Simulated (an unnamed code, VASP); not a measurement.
**Na16H15F: VASP beside the unnamed code**

One calculation is typed for both programs; each brings its own data sets. How far apart do they land? The cell is taken from a series of runs on this material, whose earlier steps may have relaxed, scaled, displaced or heated it; both programs get it as it stands.

Main program and level: unnamed code; plane waves, with VASP 6.6.1 beside it; PBEsol.

### Step 1. The structure

The cell holds 32 atoms: 16 Na, 1 F and 15 H. Cell: a = 8.452 Å, b = 8.452 Å, c = 8.452 Å, α = 109.5°, β = 109.5°, γ = 109.5°. It derives from NaH. Nearest the centre at fractional (0.500, 0.500, 0.500): F17 at 0.00 Å, Na4 at 2.40 Å, Na13 at 2.40 Å, Na6 at 2.40 Å, Na16 at 2.40 Å, Na2 at 2.40 Å, Na5 at 2.40 Å, H18 at 3.45 Å.

### Step 2. VASP: G0W0 gap, PBEsol

Quasiparticle shifts depend on high empty states and on the cores, so they are the hardest test of two PAW sets.

Lines of VASP's logs that name or quote its potential files are left out.

The run reads the wave functions of an earlier VASP run, which isn't shown here.

The input, INCAR:

```
SYSTEM = Na16H15F
PREC = Accurate
ENCUT = 520
ISMEAR = 0
SIGMA = 0.01
LREAL = Auto
GGA = PS
NBANDS = 636
ALGO = EVGW0
NELMGW = 1
ENCUTGW = 90
NOMEGA = 64
PRECFOCK = Fast
NBANDSGW = 91
LWAVE = .FALSE.
LCHARG = .FALSE.
```

The input, POSCAR:

```
Na16H15F
1.0
   -4.8800000000      4.8800000000      4.8800000000
    4.8800000000     -4.8800000000      4.8800000000
    4.8800000000      4.8800000000     -4.8800000000
Na F H
16 1 15
Direct
    0.0000000000      0.0000000000      0.0000000000
    0.2541148855      0.2541148855      0.5000000000
    0.5000000000      0.5000000000      0.0000000000
    0.7458851145      0.7458851145      0.5000000000
    0.2541148855      0.5000000000      0.2541148855
    0.5000000000      0.7458851145      0.7458851145
    0.7500000000      0.0000000000      0.2500000000
    0.0000000000      0.2500000000      0.7500000000
    0.5000000000      0.0000000000      0.5000000000
    0.7500000000      0.2500000000      0.0000000000
    0.0000000000      0.5000000000      0.5000000000
    0.2500000000      0.7500000000      0.0000000000
    0.7458851145      0.5000000000      0.7458851145
    0.0000000000      0.7500000000      0.2500000000
    0.2500000000      0.0000000000      0.7500000000
    0.5000000000      0.2541148855      0.2541148855
    0.5000000000      0.5000000000      0.5000000000
    0.7498755599      0.7498755599      0.9997511197
    0.0000000000      0.0000000000      0.5000000000
    0.2501244401      0.2501244401      0.0002488803
    0.7498755599      0.9997511197      0.7498755599
    0.0002488803      0.2501244401      0.2501244401
    0.2501244401      0.5000000000      0.7498755599
    0.5000000000      0.7498755599      0.2501244401
    0.0000000000      0.5000000000      0.0000000000
    0.2501244401      0.7498755599      0.5000000000
    0.5000000000      0.0000000000      0.0000000000
    0.7498755599      0.2501244401      0.5000000000
    0.2501244401      0.0002488803      0.2501244401
    0.5000000000      0.2501244401      0.7498755599
    0.7498755599      0.5000000000      0.2501244401
    0.9997511197      0.7498755599      0.7498755599
```

The input, KPOINTS:

```
Automatic mesh
0
Gamma
2 2 2
0 0 0
```

PAW data sets: Na_sv_GW, F_GW and H_GW (PBE family, release 64).

Launch:

```bash
export OMP_NUM_THREADS=3
mpirun -np 1 vasp_std
```

Numbers of over 12 decimals in the logs are rounded to 6 here.

Log:

```text
[banner, memory and clock lines left out]
running    1 mpi-ranks, on    1 nodes
[...]
Offloading initialized ...    1 GPUs detected
[...]
|                                                                             |
|               ----> ADVICE to this user running VASP <----                  |
|                                                                             |
|     You enforced a specific xc type in the INCAR file but a different       |
|     [... a line on the potential file left out ...]
|     I HOPE YOU KNOW WHAT YOU ARE DOING!                                     |
|                                                                             |

|                                                                             |
|           W    W    AA    RRRRR   N    N  II  N    N   GGGG   !!!           |
|           W    W   A  A   R    R  NN   N  II  NN   N  G    G  !!!           |
|           W    W  A    A  R    R  N N  N  II  N N  N  G       !!!           |
[...]
97.542    0.000  104.664    0.000  113.018    0.000  122.954    0.000
 responsefunction array rank=     935
 LDA part: xc-table for (Slater+PW92), standard interpolation

 allocating  64 responsefunctions rank=   935
 shmem allocating  64 responsefunctions rank=   935
 response function shared by NCSHMEM nodes    1
 Doing            64  frequencies on each core in blocks of            64
NQ=   1    0.0000    0.0000    0.0000,
|.........|.........|.........|.........|.........|.........|.........|.........
 performed       1081000 updates of chi_q(r,r)
 total number of BLAS operations       7564.77 Gflops
NQ=   2    0.5000    0.0000    0.0000,
|.........|.........|.........|.........|.........|.........|.........|.........
 performed       2509000 updates of chi_q(r,r)
 total number of BLAS operations      16538.19 Gflops
NQ=   3    0.5000    0.5000    0.5000,
|.........|.........|.........|.........|.........|.........|.........|.........
 performed       3590000 updates of chi_q(r,r)
 total number of BLAS operations      22878.65 Gflops
 resolving degeneracies of screened two electron integrals

 calculate QP shifts <psi_nk| G(iteration)W_0 |psi_nk>: iteration 1
 entering main loop
[key lines of the parts left out:]
E-fermi :   0.6428
```

OUTCAR, selected parts (step 2):

```text
 QP shifts <psi_nk| G(iteration)W_0 |psi_nk>: iteration 1
 for sc-GW calculations column KS-energies equals QP-energies in previous step
 and V_xc(KS)=  KS-energies - (<T + V_ion + V_H > + <T+V_H+V_ion>^1  + <V_x>^1)
 k-point   1 :       0.0000    0.0000    0.0000
  band No.  KS-energies  QP-energies   sigma(KS)   V_xc(KS)     V^pw_x(r,r')   Z            occupation Imag(sigma)
    ...
     80      -2.2250      -3.6959     -12.3097     -10.3026     -14.3774       0.7329       2.0000       0.2555
     81      -1.5347      -2.9545     -11.7966      -9.8762     -13.5555       0.7394       2.0000       0.2211
     82      -1.3224      -2.7690     -12.0239     -10.0689     -13.7652       0.7400       2.0000       0.2120
     83      -1.3224      -2.7690     -12.0239     -10.0689     -13.7652       0.7400       2.0000       0.2120
     84       2.9525       3.8782      -6.8627      -8.0226      -3.9373       0.7982       0.0000      -0.1784
     85       3.3374       4.1786      -6.6153      -7.6811      -3.7193       0.7893       0.0000      -0.1868
     86       3.3374       4.1786      -6.6153      -7.6811      -3.7193       0.7893       0.0000      -0.1868
     87       3.3374       4.1786      -6.6153      -7.6811      -3.7193       0.7893       0.0000      -0.1868
    ...

[... 3 further parts left out ...]
[key lines of the parts left out:]
E-fermi :   0.6428
```

### Step 3. The unnamed code: G0W0 gap, PBEsol

The unnamed code runs on its PAW soft_1 files.

The same cell, functional and mesh now go to the unnamed code, which takes its cutoff from its data sets.

The input, input.yaml:

```yaml
crystal:
  lattice:
    - [-4.88, 4.88, 4.88]
    - [4.88, -4.88, 4.88]
    - [4.88, 4.88, -4.88]
  atoms:
    - { symbol: Na, position: [0.0, 0.0, 0.0] }
    - { symbol: Na, position: [0.2541148855, 0.2541148855, 0.5] }
    - { symbol: Na, position: [0.5, 0.5, 0.0] }
    - { symbol: Na, position: [0.7458851145, 0.7458851145, 0.5] }
    - { symbol: Na, position: [0.2541148855, 0.5, 0.2541148855] }
    - { symbol: Na, position: [0.5, 0.7458851145, 0.7458851145] }
    - { symbol: Na, position: [0.75, 0.0, 0.25] }
    - { symbol: Na, position: [0.0, 0.25, 0.75] }
    - { symbol: Na, position: [0.5, 0.0, 0.5] }
    - { symbol: Na, position: [0.75, 0.25, 0.0] }
    - { symbol: Na, position: [0.0, 0.5, 0.5] }
    - { symbol: Na, position: [0.25, 0.75, 0.0] }
    - { symbol: Na, position: [0.7458851145, 0.5, 0.7458851145] }
    - { symbol: Na, position: [0.0, 0.75, 0.25] }
    - { symbol: Na, position: [0.25, 0.0, 0.75] }
    - { symbol: Na, position: [0.5, 0.2541148855, 0.2541148855] }
    - { symbol: F, position: [0.5, 0.5, 0.5] }
    - { symbol: H, position: [0.7498755599, 0.7498755599, -0.0002488803] }
    - { symbol: H, position: [0.0, 0.0, 0.5] }
    - { symbol: H, position: [0.2501244401, 0.2501244401, 0.0002488803] }
    - { symbol: H, position: [0.7498755599, -0.0002488803, 0.7498755599] }
    - { symbol: H, position: [0.0002488803, 0.2501244401, 0.2501244401] }
    - { symbol: H, position: [0.2501244401, 0.5, 0.7498755599] }
    - { symbol: H, position: [0.5, 0.7498755599, 0.2501244401] }
    - { symbol: H, position: [0.0, 0.5, 0.0] }
    - { symbol: H, position: [0.2501244401, 0.7498755599, 0.5] }
    - { symbol: H, position: [0.5, 0.0, 0.0] }
    - { symbol: H, position: [0.7498755599, 0.2501244401, 0.5] }
    - { symbol: H, position: [0.2501244401, 0.0002488803, 0.2501244401] }
    - { symbol: H, position: [0.5, 0.2501244401, 0.7498755599] }
    - { symbol: H, position: [0.7498755599, 0.5, 0.2501244401] }
    - { symbol: H, position: [-0.0002488803, 0.7498755599, 0.7498755599] }
kpoints:
  mp_grid: { grid: [2, 2, 2] }
hamiltonian:
  xc: pbesol
  pseudopotentials: { kind: paw, paw: { folder: soft_1 }, xc_functional: pbe }
scf:
  occupations: { method: fixed }
gw:
  n_empty_bands: 553
  ecut_chi: 90.0
  qp_bands: [v5, c5]
  screening: { model: contour_deformation }
```

Launch:

```bash
dft run input.yaml --threads 4 --pin off --max-ram 17510MiB --backend cpu --events-out ev --progress --plain --runs-dir out
```

Log:

```text
Engine: dft, aarch64-unknown-linux-gnu
Pseudopotentials: kind: paw
Pseudopotential: Na, paw, valence charge 9, recommended cutoff 420 eV (normal), soft_1/Na.paw
Pseudopotential: F, paw, valence charge 7, recommended cutoff 420 eV (normal), soft_1/F.paw
Pseudopotential: H, paw, valence charge 1, recommended cutoff 420 eV (normal), soft_1/H.paw
Functional definition: PBEsol
  exchange = pbesol_x
  correlation = pbesol_c
Crystal: 32 atoms, lattice volume = 464.857 Å³
Basis set: ecut = 420 eV, 8949 PW (Γ)
Bands: 115, of which v1, the nominal top of the filled ones, is band 83 counted from 1 (82 counted from 0)
Symmetry: 48 space group operations
Space group: Im-3m (ITA 229), of the structure as read, at distance tolerance 7.7e-5 Å
k-points: 3 of 8
Non-local potential: Na, projectors of the file, l = 0: 3, l = 1: 2, l = 2: 1
Non-local potential: F, projectors of the file, l = 0: 2, l = 1: 2, l = 2: 1
Non-local potential: H, projectors of the file, l = 0: 2, l = 1: 1
PAW form: soft (Blöchl's): semilocal exchange-correlation on the pseudo side does not see the compensation charge
PAW frozen core: Na, regenerated for the run's functional, and the local potential with it (the file was generated under x = pbe(κ = 0.804, μ = 0.219515), c = pbe(β = 0.066725))
PAW frozen core: F, regenerated for the run's functional, and the local potential with it (the file was generated under x = pbe(κ = 0.804, μ = 0.219515), c = pbe(β = 0.066725))
PAW one-centre angular grid: Na, 110 points (default); XC on 64 Gauss nodes
PAW one-centre angular grid: F, 110 points (default); XC on 64 Gauss nodes
PAW one-centre angular grid: H, 110 points (default); XC on 64 Gauss nodes
Initial density: superposition of atomic densities (chi_scale 0.1, normalization cell, long waves kept (reshape's long-wave potential 0.67 eV rms))
Initial wavefunctions: pseudopotential atomic-orbital guess
Functional: x = pbesol(κ = 0.804, μ = 0.123457), c = pbesol(β = 0.046)
SCF iter   1: F=—  HF=-24715.733315 eV  |F-HF|=—  |Δ(HF+E_count)|=         —  Δρ=2.33e-1  dr2=4.39e2  ethr=3.10e-3  ⟨swp⟩=5.0  Hψ=1247  notcnv=0  defer=74
preconditioner: auto → Resta (q_TF=auto, 2.298 Å⁻¹)  ε∞=2.6  [insulator: Δε(μ)=0.124 eV  Ē_g=8.519 eV  n_scr=86 (ndim 8)  ℏωp=10.6 eV  f_vac=0.000  ε∞_Penn≈2.6]
SCF iter   2: F=—  HF=-24691.093365 eV  |F-HF|=—  |Δ(HF+E_count)|=    2.46e1  Δρ=1.64e-1  dr2=8.14e1  ethr=3.10e-3  ⟨swp⟩=7.7  Hψ=1364  notcnv=0  defer=85
SCF iter   3: F=—  HF=-24664.218495 eV  |F-HF|=—  |Δ(HF+E_count)|=    2.69e1  Δρ=6.73e-2  dr2=1.93e1  ethr=3.10e-3  ⟨swp⟩=5.7  Hψ=855  notcnv=0  defer=85
SCF iter   4: F=—  HF=-24657.590742 eV  |F-HF|=—  |Δ(HF+E_count)|=    6.63e0  Δρ=1.02e-2  dr2=6.34e-1  ethr=3.10e-3  ⟨swp⟩=4.7  Hψ=691  notcnv=0  defer=85
SCF iter   5: F=—  HF=-24657.794910 eV  |F-HF|=—  |Δ(HF+E_count)|=   2.04e-1  Δρ=1.52e-2  dr2=1.19e0  ethr=3.82e-4  ⟨swp⟩=2.0  Hψ=612  notcnv=0  defer=86
SCF iter   6: F=—  HF=-24657.446282 eV  |F-HF|=—  |Δ(HF+E_count)|=   3.49e-1  Δρ=3.42e-3  dr2=1.21e-1  ethr=3.82e-4  ⟨swp⟩=3.3  Hψ=623  notcnv=0  defer=86
SCF iter   7: F=—  HF=-24657.405341 eV  |F-HF|=—  |Δ(HF+E_count)|=   4.09e-2  Δρ=9.12e-4  dr2=1.31e-2  ethr=7.28e-5  ⟨swp⟩=3.7  Hψ=479  notcnv=0  defer=86
SCF iter   8: F=—  HF=-24657.400801 eV  |F-HF|=—  |Δ(HF+E_count)|=   4.54e-3  Δρ=4.30e-4  dr2=2.05e-3  ethr=7.90e-6  ⟨swp⟩=3.0  Hψ=336  notcnv=0  defer=88
SCF iter   9: F=—  HF=-24657.400046 eV  |F-HF|=—  |Δ(HF+E_count)|=   7.55e-4  Δρ=1.20e-4  dr2=2.02e-4  ethr=1.23e-6  ⟨swp⟩=2.3  Hψ=458  notcnv=0  defer=86
SCF iter  10: F=—  HF=-24657.399966 eV  |F-HF|=—  |Δ(HF+E_count)|=   8.01e-5  Δρ=1.19e-5  dr2=6.25e-7  ethr=1.22e-7  ⟨swp⟩=2.7  Hψ=320  notcnv=0  defer=86
SCF iter  11: F=-24657.399967 eV  HF=-24657.399967 eV  |F-HF|=8.73e-9  |Δ(HF+E_count)|=   6.97e-7  Δρ=2.80e-6  dr2=2.80e-8  ethr=6.02e-11  ⟨swp⟩=18.0  Hψ=2478  notcnv=0
SCF 1 converged in 11 iterations: F = -24657.399967 eV  dr2 = 2.80e-8
  greatest PAW one-centre occupation: 0.999 electrons in one spin orbital (limit 2), on the Na atom at site 15 (counted from 0), in its partial waves of l = 0
NSCF: frozen V_eff on 3 k-points
G₀W₀ screening: q 1/3
[... further progress lines ...]
NSCF: frozen V_eff on 1 k-points
SCF converged after 11 iterations
Free energy (F): -24657.399967 eV
Harris-Foulkes:  -24657.399967 eV  (|F-HF|=8.73e-9)
Internal energy: -24657.399967 eV  (E = F + TS)
E sigma→0 (E₀):  -24657.399967 eV
Fermi energy:    0.780160 eV
--- Per-component energies (eV) ---
  E_band       = -3695.946534
  E_kinetic    = 2198.353869
  E_local      = -24662.759987  (includes V_loc(G=0)·N_el)
  E_nonlocal   = 4555.155951
  E_hartree    = 8437.878761
  E_xc         = -787.601006
  E_vxc        = -1019.705216  (∫ρ·V_xc dr)
  E_paw        = -4740.185734  (= ΣΔE_a)
  E_vpaw       = -1642.734749  (= ΣTr[D̂ρ^β])
  E_aug_tail   = -0.012244  (compensation charges beyond the density's cutoff)
  E_ewald      = -9659.147121
  E_core_change = 0.917544  (= ΣΔE_core)
  E_smearing   = -0.000000  (= −TS)
  E_closure    = 0.000000  (closes the sum)
  Σ components = -24657.399967   (vs F -24657.399967, Δ=0.00e0)
--- Band table (eV) ---
  k-point 0: bands = [... 79 lower, -0.3330, 0.3558, 0.5684, 0.5684, 4.8215, 5.2385, 5.2385, 5.2385, ... 28 higher]
  k-point 1: bands = [... 79 lower, 0.2458, 0.3022, 0.5448, 0.6458, 5.0409, 5.0462, 5.0739, 5.1541, ... 28 higher]
  k-point 2: bands = [... 79 lower, 0.7429, 0.7429, 0.7802, 0.7802, 4.2645, 4.5072, 4.5072, 4.5072, ... 28 higher]
--- G₀W₀: contour deformation, 6 samples at zero and on the imaginary axis and 2 off it, 8 q-points, 553 empty bands' worth ---
  eigenvalues of the whole cell's RPA ε∞ on this k-mesh (on a slab, of 1 + 4πα/V) = 2.9570, 2.9570, 2.9570; static W/v taken at q = 0 is 0.338181
  bands read: the sum over 636 bands ends inside a degenerate multiplet in 1 slot, whose members it reads at an even weight; the widest, k=2: bands 636 to 637 (counted from 1) at 1/2 each
    ik  band        ε_KS         Σx   Σc(E_QP)       V_xc       Z   E_QP_lin       E_QP  E_QP is
     0    79     -0.3330   -14.5764     2.6648   -10.5024  0.7326    -1.7967    -1.7423  root
     0    80     -0.3330   -14.5764     2.6648   -10.5024  0.7326    -1.7967    -1.7423  root
     0    81      0.3558   -13.6201     2.3074    -9.9406  0.7395    -1.0620    -1.0162  root
     0    82      0.5684   -13.7936     2.2942   -10.0970  0.7418    -0.8800    -0.8339  root
     0    83      0.5684   -13.7936     2.2942   -10.0970  0.7418    -0.8800    -0.8339  root
     0    84      4.8215    -4.3386    -3.1865    -8.3842  0.8068     5.6924     5.6806  root
     0    85      5.2385    -4.0440    -3.1656    -8.0064  0.8009     6.0460     6.0352  root
     0    86      5.2385    -4.0440    -3.1656    -8.0064  0.8009     6.0460     6.0352  root
     0    87      5.2385    -4.0440    -3.1656    -8.0064  0.8009     6.0460     6.0352  root
     0    88      6.3714    -4.2103    -3.3732    -8.4247  0.7859     7.2264     7.2126  root
     1    79      0.2398   -14.0272     2.4091   -10.1946  0.7391    -1.2341    -1.1837  root
     1    80      0.2458   -14.0290     2.4123   -10.1938  0.7390    -1.2274    -1.1771  root
     1    81      0.3022   -14.1349     2.4268   -10.2970  0.7385    -1.1580    -1.1088  root
     1    82      0.5448   -13.9509     2.3180   -10.2279  0.7416    -0.9065    -0.8601  root
     1    83      0.6458   -13.9686     2.3020   -10.2628  0.7420    -0.8036    -0.7580  root
     1    84      5.0409    -3.5276    -3.2394    -7.5927  0.8049     5.8780     5.8666  root
     1    85      5.0462    -3.5080    -3.2422    -7.5721  0.8045     5.8794     5.8681  root
     1    86      5.0739    -4.4288    -3.1934    -8.4667  0.8032     5.9301     5.9184  root
     1    87      5.1541    -3.6266    -3.2466    -7.7007  0.8031     5.9932     5.9816  root
     1    88      5.4382    -3.8704    -3.2594    -7.9802  0.8007     6.3013     6.2887  root
     2    79      0.7429   -14.0163     2.2751   -10.3339  0.7435    -0.7092    -0.6644  root
     2    80      0.7429   -14.0163     2.2751   -10.3339  0.7435    -0.7092    -0.6644  root
     2    81      0.7429   -14.0163     2.2751   -10.3339  0.7435    -0.7092    -0.6644  root
     2    82      0.7802   -13.9864     2.2727   -10.3176  0.7427    -0.6600    -0.6159  root
     2    83      0.7802   -13.9864     2.2727   -10.3176  0.7427    -0.6600    -0.6159  root
     2    84      4.2645    -3.5469    -3.1209    -7.4738  0.8094     5.0805     5.0706  root
     2    85      4.5072    -3.8028    -3.1182    -7.7451  0.8076     5.3418     5.3312  root
     2    86      4.5072    -3.8028    -3.1182    -7.7451  0.8076     5.3418     5.3312  root
     2    87      4.5072    -3.8028    -3.1182    -7.7451  0.8076     5.3418     5.3312  root
     2    88      6.1844    -5.0696    -3.3704    -9.3445  0.7890     7.1046     7.0889  root
```

Run time: 2.5 min. Hardware: 4 threads of Arm Neoverse V2, shared host; peak memory 3.5 GiB.

### Step 4. Comparison

Known differences besides the potentials themselves: fixed occupations in the unnamed code, narrow Gaussian smearing in VASP; the cutoff is 420 eV in the unnamed code and 520 eV in VASP (PREC = Accurate, projectors in real space); the unnamed code makes its cores anew for this functional, VASP keeps those of its PBE data sets; VASP leaves aspherical gradient terms in its spheres out (LASPH is not set), the unnamed code keeps them; the unnamed code integrates over frequency by contour deformation, VASP on a grid of NOMEGA points; the unnamed code's G0W0 levels solve the quasiparticle equation, VASP's are linearised. Total energies have different zeros and are not compared.

Both answers:

```tsv
quantity	unnamed code	VASP	difference
G0W0 gap on the mesh (eV)	5.69	5.83	-0.15
Kohn-Sham gap under it (eV)	3.48	3.51	-0.03
```

### Step 5. Outcome

- difference in G0W0 gap on the mesh (G0W0 gap, PBEsol): -0.15 eV

The difference in G0W0 gap on the mesh is -0.15 eV (G0W0 gap, PBEsol). How closely two codes agree says nothing of how well the functional describes the real material.

### A fault in the set-up: too few frequencies

VASP gave no warning about it, but the frequency grid of VASP's run of step 2 is coarse. The input set NOMEGA = 64 and nothing else about the grid, which reaches 123 eV with a spacing of 1.10 eV near 10 eV. Unless CSHIFT is set, fewer frequencies also mean a wider broadening of the response, and a wide broadening shifts the quasiparticle levels.

The rerun takes more frequencies, sets the end of the grid's dense part (OMEGAMAX), and fixes CSHIFT so that grid and broadening can be tested one at a time. After a fresh ground state and empty bands, the GW step runs with these changes:

```diff
-NOMEGA = 64
+NOMEGA = 384
+MAXMEM = 1400
+OMEGAMAX = 30
+CSHIFT = 0.2
```

MAXMEM only caps each rank's memory. Started by `mpirun -np 12 vasp_std`, it gives these band edges in OUTCAR:

```text
 k-point   3 :       0.5000    0.5000    0.5000
  band No.  KS-energies  QP-energies   sigma(KS)   V_xc(KS)     V^pw_x(r,r')   Z            occupation Imag(sigma)
    ...
     83      -1.1139      -2.5384     -12.1961     -10.2670     -13.9408       0.7384       2.0000       0.0408
     84       2.3996       3.2376      -6.2005      -7.2417      -3.2710       0.8049       0.0000      -0.0442
```

All runs of the test:

| run | NOMEGA | OMEGAMAX (eV) | CSHIFT (eV) | spacing near 10 eV (eV) | gap (eV) |
| --- | --- | --- | --- | --- | --- |
| first run | 64 | default | default | 1.10 | 5.833 |
| the same again | 64 | default | default | 1.10 | 5.833 |
| test | 192 | 30 | 0.4 | 0.28 | 5.786 |
| test | 192 | 30 | 0.2 | 0.28 | 5.773 |
| rerun | 384 | 30 | 0.2 | 0.14 | 5.776 |

Doubling the grid from 192 to 384 points moves the gap by 3 meV. Halving the broadening from 0.4 to 0.2 eV moves it by 13 meV. The rerun is thus converged in the frequency integration to about 0.02 eV. The first run was on 1 × NVIDIA H100 80GB HBM3 (shared with other runs) with 1 MPI rank × 3 threads of AMD EPYC 7R13 (Zen 3), shared host. The new runs used another build of VASP 6.6.1, on 12 MPI ranks of AMD EPYC (Zen 3) in a virtual machine, shared host.

The quasiparticle gap on this mesh is 5.78 eV, not 5.83 eV: the first grid put it 0.06 eV too high. The GW correction to the starting gap is +2.26 eV in place of +2.32 eV. Any other number that rests on VASP's first quasiparticle levels is still that of the coarse grid. Convergence in the bands, the response cutoff and the k mesh is a separate matter, which this test doesn't settle.

Beside the unnamed code, whose run is unchanged:

| quantity (eV) | unnamed code | VASP, first | VASP, rerun | difference, first | difference, rerun |
| --- | --- | --- | --- | --- | --- |
| G0W0 gap | 5.69 | 5.83 | 5.78 | -0.15 | -0.09 |

The two programs' G0W0 gaps were 0.15 eV apart, and now are 0.09 eV apart. Part of the first difference came from VASP's frequency grid.

[Lines on the potential files, build, host, timing and source positions are cut from VASP's logs without a mark.]

[Logs are printed without paths, hosts, clocks, repeated set-up lines and the standing remarks that a program may print on its own settings, such as how far it seeks lower states.]

[Hosts, paths, dates, database ids (printed as entryN), source tags and the programs' standing remarks are cut or masked in the printed files.]

[VASP runs that did not converge can be left out without a line of their own.]
